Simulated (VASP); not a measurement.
# PbO (F-43m) in VASP: G0W0 quasiparticle levels with PBE

Aim: the G0W0 quasiparticle levels of PbO with PBE.

All numbers are computed with VASP 6.6.1; they aren't measurements. Logs are shortened: lines on timing, memory, paths and dates and some standing lists are left out, and cuts for length are marked.

## Step 1: The cell of the first run

It takes space group F-43m (No. 216, cubic). Conventional cell: a = 5.598 Å, b = 5.598 Å, c = 5.598 Å, α = 90.00°, β = 90.00°, γ = 90.00°. Pb (site symmetry -43m) has 4 O at 2.42 Å within 3.2 Å. O (site symmetry -43m) has 4 Pb at 2.42 Å within 3.2 Å.

## Step 2: G0W0 quasiparticle levels, PBE

Input file POSCAR:

```
PbO
1.0
    0.0000000000      2.7987768025      2.7987768025
    2.7987768025      0.0000000000      2.7987768025
    2.7987768025      2.7987768025      0.0000000000
Pb O
1 1
Direct
    0.0000000000      0.0000000000      0.0000000000
    0.2500000000      0.2500000000      0.2500000000
```

Input file INCAR.step1:

```
PREC = Accurate
ENCUT = 500
EDIFF = 1E-8
ISMEAR = 0
SIGMA = 0.01
LREAL = F
LASPH = T
NELM = 80
ALGO = Normal
LWAVE = T
LCHARG = F
GGA = PE
```

Input file INCAR.step2:

```
PREC = Accurate
ENCUT = 500
EDIFF = 1E-8
ISMEAR = 0
SIGMA = 0.01
LREAL = F
LASPH = T
NELM = 1
ALGO = Exact
LWAVE = T
LCHARG = F
GGA = PE
NBANDS = 101
LOPTICS = T
ISTART = 1
```

Input file INCAR.step3:

```
PREC = Accurate
ENCUT = 500
EDIFF = 1E-8
ISMEAR = 0
SIGMA = 0.01
LREAL = F
LASPH = T
ALGO = EVGW0
LWAVE = F
LCHARG = F
GGA = PE
NELMGW = 1
NBANDS = 101
ENCUTGW = 110.0
NOMEGA = 48
PRECFOCK = Fast
ISTART = 1
NBANDSGW = 19
```

Input file KPOINTS:

```
Automatic mesh
0
Gamma
  4 4 4
```

Potentials or basis: VASP PAW PBE potentials, release 64 (Pb_d_GW, O_GW).

The run is started by

```console
> cat potpaw_PBE.64/Pb_d_GW/POTCAR potpaw_PBE.64/O_GW/POTCAR > POTCAR
> cp INCAR.step1 INCAR
> mpirun -np 1 vasp_std > vasp.out
> cp INCAR.step2 INCAR
> mpirun -np 1 vasp_std > vasp.out
> cp INCAR.step3 INCAR
> mpirun -np 1 vasp_std > vasp.out
```

OUTCAR:

```text
PREC = Accurate
   ENCUT = 500
   EDIFF = 1E-8
   ISMEAR = 0
   LREAL = F
   LASPH = T
   GGA = PE
   NELMGW = 1
   ENCUTGW = 110.0
   PRECFOCK = Fast
   ISTART = 1

 ion  position               nearest neighbor table
   1  0.000  0.000  0.000-   2 2.42   2 2.42   2 2.42   2 2.42
   2  0.250  0.250  0.250-   1 2.42   1 2.42   1 2.42   1 2.42

  LATTYP: Found a face centered cubic cell.
 ALAT       =     5.5975536050

  Lattice vectors:

 A1 = (   0.0000000000,   2.7987768025,   2.7987768025)
 A2 = (   2.7987768025,   0.0000000000,   2.7987768025)
 A3 = (   2.7987768025,   2.7987768025,   0.0000000000)

Analysis of symmetry for initial positions (statically):
=====================================================================
 Subroutine PRICEL returns:
 Original cell was already a primitive cell.

 Routine SETGRP: Setting up the symmetry group for a
 face centered cubic supercell.

 Subroutine GETGRP returns: Found 24 space group operations
 (whereof 24 operations were pure point group operations)
 out of a pool of 48 trial point group operations.

The static configuration has the point symmetry T_d .

Analysis of symmetry for dynamics (positions and initial velocities):
=====================================================================
 Subroutine PRICEL returns:
 Original cell was already a primitive cell.

 Routine SETGRP: Setting up the symmetry group for a
 face centered cubic supercell.

 Subroutine GETGRP returns: Found 24 space group operations
 (whereof 24 operations were pure point group operations)
 out of a pool of 48 trial point group operations.

The dynamic configuration has the point symmetry T_d .

 Subroutine INISYM returns: Found 24 space group operations
 (whereof 24 operations are pure point group operations),
 and found     1 'primitive' translations

----------------------------------------------------------------------------------------

                                     Primitive cell

  volume of cell :      43.8465

  direct lattice vectors                    reciprocal lattice vectors
     0.000000000  2.798776802  2.798776802    -0.178649473  0.178649473  0.178649473
     2.798776802  0.000000000  2.798776802     0.178649473 -0.178649473  0.178649473
     2.798776802  2.798776802  0.000000000     0.178649473  0.178649473 -0.178649473

  length of vectors
     3.958068112  3.958068112  3.958068112     0.309429963  0.309429963  0.309429963

  position of ions in fractional coordinates (direct lattice)
     0.000000000  0.000000000  0.000000000
     0.250000000  0.250000000  0.250000000

  ion indices of the primitive-cell ions
   primitive index   ion index
                 1           1
                 2           2

----------------------------------------------------------------------------------------

 KPOINTS: Automatic mesh

Automatic generation of k-mesh.
 Grid dimensions read from file:
 generate k-points for:    4    4    4

 Generating k-lattice:

  Cartesian coordinates                     Fractional coordinates (reciprocal lattice)
    -0.044662368  0.044662368  0.044662368     0.250000000  0.000000000  0.000000000
     0.044662368 -0.044662368  0.044662368     0.000000000  0.250000000  0.000000000
     0.044662368  0.044662368 -0.044662368     0.000000000  0.000000000  0.250000000

  Length of vectors
     0.077357491  0.077357491  0.077357491

  Shift w.r.t. Gamma in fractional coordinates (k-lattice)
     0.000000000  0.000000000  0.000000000

 Subroutine IBZKPT returns following result:
 ===========================================

 Found      8 irreducible k-points:

 Following reciprocal coordinates:
            Coordinates               Weight
  0.000000  0.000000  0.000000      1.000000
  0.250000  0.000000  0.000000      8.000000
  0.500000  0.000000  0.000000      4.000000
  0.250000  0.250000  0.000000      6.000000
  0.500000  0.250000  0.000000     24.000000
 -0.250000  0.250000  0.000000     12.000000
  0.500000  0.500000  0.000000      3.000000
 -0.250000  0.500000  0.250000      6.000000
   k-points           NKPTS =      8   k-points in BZ     NKDIM =     64   number of bands    NBANDS=    101
   number of dos      NEDOS =    301   number of ions     NIONS =      2
   total plane-waves  NPLWV =  27000
   dimension x,y,z NGX =    30 NGY =   30 NGZ =   30
   dimension x,y,z NGXF=    60 NGYF=   60 NGZF=   60
   ions per type =               1   1
   NGX,Y,Z   is equivalent  to a cutoff of  12.60, 12.60, 12.60 a.u.
   NGXF,Y,Z  is equivalent  to a cutoff of  25.20, 25.20, 25.20 a.u.
 SYSTEM =  unknown system
   PREC   = accura    normal or accurate (medium, high low for compatibility)
   ISTART =      1    job   : 0-new  1-cont  2-samecut
   ICHARG =      0    charge: 1-file 2-atom 10-const
   ISPIN  =      1    spin polarized calculation?
   LNONCOLLINEAR =      F non collinear calculations
   LSORBIT =      F    spin-orbit coupling
   LASPH  =      T    aspherical Exc in radial PAW
   ENCUT  =  500.0 eV  36.75 Ry    6.06 a.u.   7.22  7.22  7.22*2*pi/ulx,y,z
   NELM   =     60;   NELMIN=  2; NELMDL=  0     # of ELM steps
   EDIFF  = 0.1E-07   stopping-criterion for ELM
   LREAL  =      F    real-space projection
   EDIFFG = 0.1E-06   stopping-criterion for IOM
   NSW    =      0    number of steps for IOM
   IBRION =     -1    ionic relax: 0-MD 1-quasi-New 2-CG
   NFREE  =      0    steps in history (QN), initial steepest desc. (CG)
   ISIF   =      0    stress and relaxation
   ISYM   =      3    0-nonsym 1-usesym 2-fastsym
   POTIM  = 0.5000    time-step for ionic-motion
   TEBEG  =    0.0;   TEEND  =   0.0 temperature during run
   PSTRESS=    0.0 pullay stress
   NELECT =      22.0000    total number of electrons
   NUPDOWN=      -1.0000    fix difference up-down
   EMIN   =  10.00;   EMAX   =-10.00  energy-range for DOS
   EFERMI =   0.00;   METHOD = LEGACY
   ISMEAR =     0;   SIGMA  =   0.01  broadening in eV -4-tet -1-fermi 0-gaus
   EFERMI_NEDOS =   21; number of points for ismear=-14 and -15
   IALGO  =     38    algorithm
   IMIX   =      4    mixing-type and parameters
     AMIX     =   0.40;   BMIX     =  1.00
     AMIX_MAG =   1.60;   BMIX_MAG =  1.00
  volume/ion in A,a.u.               =      21.92       147.95
  Fermi-wavevector in a.u.,A,eV,Ry     =   1.300881  2.458308 23.025010  1.692291
  Thomas-Fermi vector in A             =   2.432051
   LORBIT       =      0    0 simple, 1 ext, 2 COOP (PROOUT), +10 PAW based schemes
   GGA     = PE    functional components
   LHFCALC =     T    Hartree Fock is set to
   PRECFOCK=fast      Normal, Fast or Accurate (Low or Medium for compatibility)
   ENCUT4O =  -1.0   cutoff for four orbital integrals eV
   NKREDX  =     1    reduce k-point grid by
   NKREDY  =     1    reduce k-point grid by
   NKREDZ  =     1    reduce k-point grid by
   AEXX    =    1.0000 exact exchange contribution
   HFSCREEN=    0.0000 screening length (either q_TF or 0.3 A-1)
   HFSCREENC=   0.0000 screening length for correlation (either q_TF or 0.3 A-1)
   ENCUTFOCK=  -1.0 apply spherical cutoff to Coloumb kernel
   IVDW    =     0    specifies the selected vdW correction
   LEPSILON=     F    determine dielectric tensor
   LRPA    =     F    only Hartree local field effects (RPA)
   LRPAFORCE           =     F    calculate RPA forces
   ENCUTGW             = 110.0    cutoff for response function in eV
   ENCUTGWSOFT         =  88.0    soft cutoff for Coulomb kernel in GW response function in eV
   ENCUTLF             =  -1.0    cutoff for local field effects
   NELMGW              =     1    number of iterations in solving QP/BSE equation
   NELMHF              =     1    number of iterations in the inner HF iteration
   NKREDLFX            =     1    NKREDLFY  =   1   NKREDLFZ  =   1
 non-spin polarized calculation
 Gauss-broadening in eV      SIGMA  =   0.01
  energy-cutoff  :      500.00
  volume of cell :       43.85
 maximum number of plane-waves:      1139
 NGX is ok and might be reduce to    30
  NGX = 16; NGY = 16; NGZ = 16
   NGX = 15   NGY = 15   NGZ = 15
 maximum number of plane-waves:       125
 NGX is ok and might be reduce to    14

 QP shifts <psi_nk| G(iteration)W_0 |psi_nk>: iteration 1
 for sc-GW calculations column KS-energies equals QP-energies in previous step
 and V_xc(KS)=  KS-energies - (<T + V_ion + V_H > + <T+V_H+V_ion>^1  + <V_x>^1)

 k-point   1 :       0.0000    0.0000    0.0000
  band No.  KS-energies  QP-energies   sigma(KS)   V_xc(KS)     V^pw_x(r,r')   Z            occupation Imag(sigma)

      1    -136.6807    -164.6231     -29.4488       5.4439     -36.1678       0.8008       2.0000       1.1328
      2     -15.4266     -17.5672     -21.2422     -18.4308     -29.7657       0.7614       2.0000       2.7097
      3     -14.0990     -23.3372     -21.1138      -9.9238     -25.3141       0.8256       2.0000       1.0555
      4     -14.0990     -23.3372     -21.1138      -9.9238     -25.3141       0.8256       2.0000       1.0555
      5     -14.0990     -23.3372     -21.1138      -9.9238     -25.3141       0.8256       2.0000       1.0555
      6     -14.0001     -23.2858     -21.1531      -9.8566     -25.2635       0.8220       2.0000       0.9718
[... 11 lines left out ...]
     18      14.3889      14.8951      -6.5754      -7.1508      -2.3698       0.8797       0.0000      -1.0567
     19      15.8685      16.4191      -5.4599      -6.0831      -1.4139       0.8836       0.0000      -1.0337

 k-point   2 :       0.2500    0.0000    0.0000
  band No.  KS-energies  QP-energies   sigma(KS)   V_xc(KS)     V^pw_x(r,r')   Z            occupation Imag(sigma)

      1    -136.6805    -164.5852     -29.4488       5.4455     -36.1677       0.7997       2.0000       1.1327
      2     -15.4913     -18.6009     -21.3715     -17.3130     -29.3731       0.7662       2.0000       2.4871
      3     -14.0744     -23.3237     -21.1281      -9.9142     -25.3141       0.8248       2.0000       1.0408
      4     -14.0744     -23.3237     -21.1281      -9.9142     -25.3141       0.8248       2.0000       1.0408
      5     -13.9913     -23.2732     -21.1649      -9.8632     -25.2838       0.8213       2.0000       0.9770
      6     -13.9913     -23.2732     -21.1649      -9.8632     -25.2838       0.8213       2.0000       0.9770
[... 11 lines left out ...]
     18      14.8621      15.5656      -7.6377      -8.4331      -3.4630       0.8845       0.0000      -1.1180
     19      18.2509      19.3024      -8.6039      -9.8012      -4.0153       0.8782       0.0000      -1.3334
[... 96 lines left out ...]
      1    -136.6806    -164.5776     -29.4484       5.4448     -36.1674       0.7995       2.0000       1.1327
      2     -15.5887     -19.6776     -21.4788     -16.1848     -28.9616       0.7724       2.0000       2.2696
      3     -14.0680     -23.3082     -21.0557      -9.8436     -25.1846       0.8241       2.0000       1.0008
      4     -13.9620     -23.2679     -21.2330      -9.9152     -25.3997       0.8222       2.0000       1.0076
      5     -13.9620     -23.2679     -21.2330      -9.9152     -25.3997       0.8222       2.0000       1.0076
      6     -13.9559     -23.2513     -21.1985      -9.8636     -25.3096       0.8201       2.0000       0.9696
[... 11 lines left out ...]
     18      18.5316      19.5629      -7.6493      -8.8222      -3.3496       0.8792       0.0000      -1.0678
     19      18.5316      19.5629      -7.6493      -8.8222      -3.3496       0.8792       0.0000      -1.0678

 k-point   8 :      -0.2500    0.5000    0.2500
  band No.  KS-energies  QP-energies   sigma(KS)   V_xc(KS)     V^pw_x(r,r')   Z            occupation Imag(sigma)

      1    -136.6808    -164.6180     -29.4485       5.4438     -36.1676       0.8007       2.0000       1.1327
      2     -15.5808     -19.6082     -21.4940     -16.2746     -29.0192       0.7716       2.0000       2.2841
      3     -14.0414     -23.2963     -21.0979      -9.8545     -25.2268       0.8231       2.0000       0.9973
      4     -14.0375     -23.3016     -21.1402      -9.8901     -25.3121       0.8235       2.0000       1.0182
      5     -13.9823     -23.2688     -21.1669      -9.8599     -25.2820       0.8213       2.0000       0.9762
      6     -13.9597     -23.2627     -21.2299      -9.9086     -25.3913       0.8217       2.0000       1.0017
[... 11 lines left out ...]
     18      16.4474      17.3583      -7.8048      -8.8535      -3.5394       0.8686       0.0000      -0.9775
     19      19.4565      20.7111      -8.0261      -9.4648      -3.5927       0.8720       0.0000      -1.0994
```

Wall time 2.5 min (1 thread of Intel Xeon 6975P-C, shared host); peak memory 0.39 GiB.

Results:

* Band gap on the k mesh, mean-field level: 0.43 eV, indirect (least direct gap 0.61 eV)
* Quasiparticle gap: 1.11 eV
* Least direct quasiparticle gap: 1.48 eV

Caveat: the k points lie up to 0.49 Å⁻¹ apart; screening cutoff and mesh are small and nothing is extrapolated, so the quasiparticle values aren't converged; spin-orbit coupling is left out, which moves the levels of the heavy elements.

Checking the settings:

There is a warning in the output of the VASP run above:

```
Automatic setting of frequency mesh for GW failed. Frequency mesh
properly not suitable for determining QP energies. Consider
increasing number of kpoints.
```

The frequency grid, with NOMEGA = 48 and OMEGAMAX left to VASP, is too coarse for a Kohn–Sham gap of 0.43 eV. The warning speaks of k-points, but it appears when OMEGAMAX/NOMEGA is more than about half the Kohn–Sham gap, and a denser frequency grid ends it on the same k mesh.

The run was repeated with these lines in the INCAR, all else as before:

```
NOMEGA = 160
OMEGAMAX = 30
```

The warning no longer appears. A third run, with NOMEGA = 256, tests whether that is enough.

|  | first run | second run | third run |
| --- | --- | --- | --- |
| quasiparticle gap (eV) | 1.11 | 0.24 | 0.22 |
| least direct quasiparticle gap (eV) | 1.48 | 0.58 | 0.55 |

The coarse grid made the gap 0.87 eV wider than the second run's. Refining further moves it by only 0.02 eV, so about 0.22 eV is the value to keep from these settings. The k mesh, the bands and the response cutoff are unchanged, so this says nothing about their convergence.

All runs used VASP 6.6.1, the later ones in a build with local bug fixes that don't change this comparison. The second took 106 s on one core of an Intel Xeon 6975P-C, on a shared host.
